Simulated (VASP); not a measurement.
# TaTeS in VASP: vibrations by perturbation theory with PBE

Aim: the vibrations by perturbation theory of TaTeS with PBE.

Program: VASP 6.6.1. These are calculated values, not measurements. Logs are shortened: lines on timing, memory, paths and dates and some standing lists are left out, and cuts for length are marked.

## (1) The cell of the first run

The cell holds a sheet with vacuum, 3 atoms: a = 3.542 Å, b = 3.542 Å, c = 30.664 Å, α = 90.00°, β = 90.00°, γ = 120.00°.

## (2) Vibrations by perturbation theory, PBE

Contents of INCAR:

```
SYSTEM = TaTeS
ALGO = Normal ; DIPOL = 0.5 0.5 0.291
EDIFF = 1E-8 ; ENCUT = 520
GGA = PE ; IBRION = 8
IDIPOL = 3 ; ISIF = 2
ISMEAR = -1 ; LASPH = .True.
LCHARG = .True. ; LDIPOL = .True.
LREAL = .False. ; LUSENCCL = .False.
LWAVE = .False. ; NELM = 60
NSW = 1 ; PREC = Accurate
SIGMA = 0.15
```

Contents of KPOINTS:

```
k-points
0
Gamma
  18 18 1
  0 0 0
```

Contents of POSCAR:

```
TaTeS
1.0
    3.5418957644     -0.0000002886      0.0000000000
   -1.7709476322      3.0673718539      0.0000000000
    0.0000000000      0.0000000000     30.6641230000
Ta Te S
1 1 1
Direct
    0.0000000000      0.0000000000      0.2854161608
    0.6666666667      0.3333333333      0.3487319904
    0.3333333333      0.6666666667      0.2399018488
```

Potentials or basis: VASP PAW PBE potentials, release 64 (Ta_pv, Te, S).

The run is started by

```console
cat potpaw_PBE.64/Ta_pv/POTCAR potpaw_PBE.64/Te/POTCAR potpaw_PBE.64/S/POTCAR > POTCAR
mpirun -np 1 vasp_std > vasp.out
```

OUTCAR:

```text
SYSTEM = TaTeS
   EDIFF = 1E-8
   ENCUT = 520
   GGA = PE
   IBRION = 8
   ISIF = 2
   ISMEAR = -1
   LASPH = .True.
   LREAL = .False.
   NELM = 60
   NSW = 1
   PREC = Accurate

 ion  position               nearest neighbor table
   1  0.000  0.000  0.285-   3 2.48   3 2.48   3 2.48   2 2.82   2 2.82   2 2.82
   2  0.667  0.333  0.349-   1 2.82   1 2.82   1 2.82
   3  0.333  0.667  0.240-   1 2.48   1 2.48   1 2.48

  LATTYP: Found a hexagonal cell.
 ALAT       =     3.5418957644
 C/A-ratio  =     8.6575452920

  Lattice vectors:

 A1 = (   3.5418957644,  -0.0000002886,   0.0000000000)
 A2 = (  -1.7709476322,   3.0673718539,   0.0000000000)
 A3 = (   0.0000000000,   0.0000000000,  30.6641230000)

Analysis of symmetry for initial positions (statically):
=====================================================================
 Subroutine PRICEL returns:
 Original cell was already a primitive cell.

 Routine SETGRP: Setting up the symmetry group for a
 hexagonal supercell.

 Subroutine GETGRP returns: Found  6 space group operations
 (whereof  6 operations were pure point group operations)
 out of a pool of 24 trial point group operations.

The static configuration has the point symmetry C_3v.

Analysis of symmetry for dynamics (positions and initial velocities):
=====================================================================
 Subroutine PRICEL returns:
 Original cell was already a primitive cell.

 Routine SETGRP: Setting up the symmetry group for a
 hexagonal supercell.

 Subroutine GETGRP returns: Found  6 space group operations
 (whereof  6 operations were pure point group operations)
 out of a pool of 24 trial point group operations.

The dynamic configuration has the point symmetry C_3v.

[... 613 lines left out ...]

 POSITION                                       TOTAL-FORCE (eV/Angst)
 -----------------------------------------------------------------------------------
      0.00000      0.00000      8.75204         0.000000      0.000000     -0.006806
      1.77095      1.02246     10.69356        -0.000000      0.000000      0.016226
      0.00000      2.04491      7.35638         0.000000     -0.000000     -0.009420
 -----------------------------------------------------------------------------------
    total drift:                               -0.000000      0.000000      0.000155

  FREE ENERGIE OF THE ION-ELECTRON SYSTEM (eV)
  ---------------------------------------------------
  free  energy   TOTEN  =       -21.0661535475 eV

  energy  without entropy=      -20.9305945880  energy(sigma->0) =      -20.99837407

[... ionic steps 2 to 9 ...]

--------------------------------------- Ionic step       10  -------------------------------------------

------------------------ aborting loop because EDIFF is reached ----------------------------------------

[... ionic steps 11 to 11 ...]

--------------------------------------- Ionic step       12  -------------------------------------------

 Free energy of the ion-electron system (eV)
  ---------------------------------------------------
  ---------------------------------------------------
  free energy    TOTEN  =        -0.13755773 eV

  energy without entropy =       -0.13754963

------------------------ aborting loop because EDIFF is reached ----------------------------------------

 INTERNAL STRAIN TENSOR  FOR ION    3  DIRECTION 3   (eV/Angst):
 -----------------------------------------------------------------------------
    16.20736  0.00000  0.00000
     0.00000 16.20736 -0.00000
    -0.00000 -0.00000 23.38976

 INTERNAL STRAIN TENSOR FOR ION    3 for displacements in x,y,z  (eV/Angst):
          X           Y           Z          XY          YZ          ZX
  --------------------------------------------------------------------------------
  x     0.00000    -0.00000     0.00000     5.35872     0.00000    10.45761
  y     5.35872    -5.35872    -0.00000    -0.00000    11.23585     0.00000
  z    16.20736    16.20736    23.38976     0.00000     0.00000    -0.00000

 SECOND DERIVATIVES (NOT SYMMETRIZED)
 ------------------------------------
               1X          1Y          1Z          2X          2Y          2Z          3X          3Y          3Z
  1X    -7.298959   -0.000000    0.000000    2.368289    0.000000   -0.000000    4.930670    0.000000   -0.000000
  1Y    -0.000000   -7.298959    0.000000    0.000000    2.368289    0.000000    0.000000    4.930670    0.000000
  1Z    -0.000000    0.000000  -20.974797   -0.000000    0.000000   10.535609    0.000000   -0.000000   10.439188
  2X     2.365092    0.000000   -0.000000   -3.609645   -0.000000   -0.000000    1.244553    0.000000    0.000000
  2Y     0.000000    2.365092    0.000000   -0.000000   -3.609645   -0.000000    0.000000    1.244553   -0.000000
  2Z     0.000000   -0.000000    6.187159   -0.000000    0.000000   -9.150573    0.000000   -0.000000    2.963414
  3X     4.917777    0.000000    0.000000    1.245807    0.000000    0.000000   -6.163585   -0.000000   -0.000000
  3Y     0.000000    4.917777   -0.000000    0.000000    1.245807   -0.000000   -0.000000   -6.163585    0.000000
  3Z     0.000000   -0.000000    6.156113    0.000000    0.000000    2.999294   -0.000000    0.000000   -9.155407

 Eigenvectors and eigenvalues of the dynamical matrix
 ----------------------------------------------------

   1 f  =    9.115920 THz    57.277016 2PiTHz  304.074367 cm-1    37.700400 meV
             X         Y         Z           dx          dy          dz
      0.000000  0.000000  8.752036    -0.000000    0.000000   -0.422043
      1.770948  1.022457 10.693561    -0.000000    0.000000   -0.070453
      0.000000  2.044914  7.356380     0.000000   -0.000000    0.903834
[... 43 lines left out ...]
   9 f/i=    0.896840 THz     5.635009 2PiTHz   29.915348 cm-1     3.709029 meV
             X         Y         Z           dx          dy          dz
      0.000000  0.000000  8.752036     0.000000    0.000000   -0.637442
      1.770948  1.022457 10.693561     0.000000    0.000000   -0.685849
      0.000000  2.044914  7.356380     0.000000    0.000000   -0.351112

--------------------------------------------------------------------------------------------------------

 ELASTIC MODULI CONTR FROM IONIC RELAXATION (kBar)
 Direction    XX          YY          ZZ          XY          YZ          ZX
 --------------------------------------------------------------------------------
 XX        -114.9646    -58.6408   -171.6447     -0.0000    -65.3439     -0.0000
 YY         -58.6408   -114.9646   -171.6447     -0.0000     65.3439      0.0000
 ZZ        -171.6447   -171.6447   -344.8471     -0.0000     -0.0000     -0.0000
 XY          -0.0000     -0.0000     -0.0000    -28.1619      0.0000    -60.2695
 YZ         -65.3439     65.3439     -0.0000      0.0000   -155.9888     -0.0000
 ZX          -0.0000      0.0000     -0.0000    -60.2695     -0.0000   -131.8887
 --------------------------------------------------------------------------------

 vacuum level on the upper side and lower side of the slab         1.851         2.620
```

OSZICAR:

```text
N       E                     dE             d eps       ncg     rms          rms(c)
DAV:   1     0.131810497235E+03    0.13181E+03   -0.94999E+03  1430   0.106E+03
DAV:   2    -0.646587765004E+01   -0.13828E+03   -0.13618E+03  1484   0.197E+02
DAV:   3    -0.219562642651E+02   -0.15490E+02   -0.15361E+02  1545   0.662E+01
DAV:   4    -0.222825498584E+02   -0.32629E+00   -0.32220E+00  1739   0.114E+01
[... 160 lines left out ...]
RMM:  23    -0.137557636233E+00   -0.18570E-07   -0.44356E-09  1611   0.393E-06    0.687E-07
RMM:  24    -0.137557670242E+00   -0.34008E-07   -0.47474E-10  1440   0.250E-06    0.660E-07
RMM:  25    -0.137557704844E+00   -0.34602E-07    0.64645E-10  1375   0.218E-06    0.517E-07
RMM:  26    -0.137557721298E+00   -0.16454E-07    0.49324E-10   858   0.150E-06    0.270E-07
RMM:  27    -0.137557725241E+00   -0.39425E-08    0.36028E-10   791   0.151E-06    0.112E-07
 Linear response finished
```

stdout:

```text
Offloading initialized ...    1 GPUs detected
 POSCAR found type information on POSCAR TaTeS
 POSCAR found :  3 types and       3 ions
 scaLAPACK will be used selectively (only on CPU)
 LDA part: xc-table for (Slater+PW92), standard interpolation
 POSCAR, INCAR and KPOINTS ok, starting setup
 FFT: planning ... GRIDC
 FFT: planning ... GRID_SOFT
 FFT: planning ... GRID
 WAVECAR not read
 entering main loop
 Linear response reoptimize wavefunctions to high precision
 Linear response DOF=            6
 Linear response progress:
 first order change of Fermi-energy  -0.45066E-03
 force on displaced ion       1 direction 1 :  -7.299   0.001   0.001
 Linear response progress:
 first order change of Fermi-energy   0.64632E+00
 force on displaced ion       1 direction 3 :  -0.000  -0.000 -20.975
 Linear response progress:
 first order change of Fermi-energy   0.20334E-03
 force on displaced ion       2 direction 1 :  -3.610  -0.000   0.001
 Linear response progress:
 first order change of Fermi-energy   0.12384E+01
 force on displaced ion       2 direction 3 :  -0.000  -0.000  -9.151
 Linear response progress:
 first order change of Fermi-energy   0.15657E-03
 force on displaced ion       3 direction 1 :  -6.164   0.000  -0.000
 Linear response progress:
 first order change of Fermi-energy   0.15566E+01
 force on displaced ion       3 direction 3 :  -0.000   0.000  -9.155
 Linear response finished
```

Run time: 17 min. Hardware: 1 × NVIDIA H100 80GB with 1 thread of AMD EPYC 7R13 (Zen 3), shared host; peak memory 3.1 GiB.

What came out:

- Highest phonon frequency at Γ, LO-TO splitting left out: 304 cm⁻¹
- Most unstable mode: 30i cm⁻¹

Phonon frequencies in cm⁻¹ (negative: imaginary):
```csv
q point,frequencies
"(0.000, 0.000, 0.000)",-30 0 0 109 109 193 243 243 304
```

Caveat: some modes are imaginary; spin-orbit coupling is left out, which moves the levels of the heavy elements.

Checking the settings:

There is a fault in the input of the VASP run above. The input combines linear response with the dipole correction (LDIPOL). VASP 6.6.1 accepts that, but its response along the slab's normal is then wrong, which can show as a false mode. The response step should run without the correction, or use finite differences.

The run was repeated with DIPOL, IDIPOL and LDIPOL removed from the response step, and nothing else changed.

|  | first run | second run |
| --- | --- | --- |
| lowest mode of the calculated cell (cm⁻¹) | -30 | 0 |
| highest mode of the calculated cell (cm⁻¹) | 304 | 315 |

A negative frequency stands for an imaginary one. With the change the lowest mode rises by 30 cm⁻¹ and the highest mode rises by 11 cm⁻¹ (3.6 %). As far as this setting goes, the second run's values are the better ones. The other settings and the input cell are as before, and weren't tested.

Both runs used VASP 6.6.1, the later one in a build with local bug fixes that don't change this comparison. The second took 61 min on one core of an Intel Xeon 6975P-C, on a shared host.
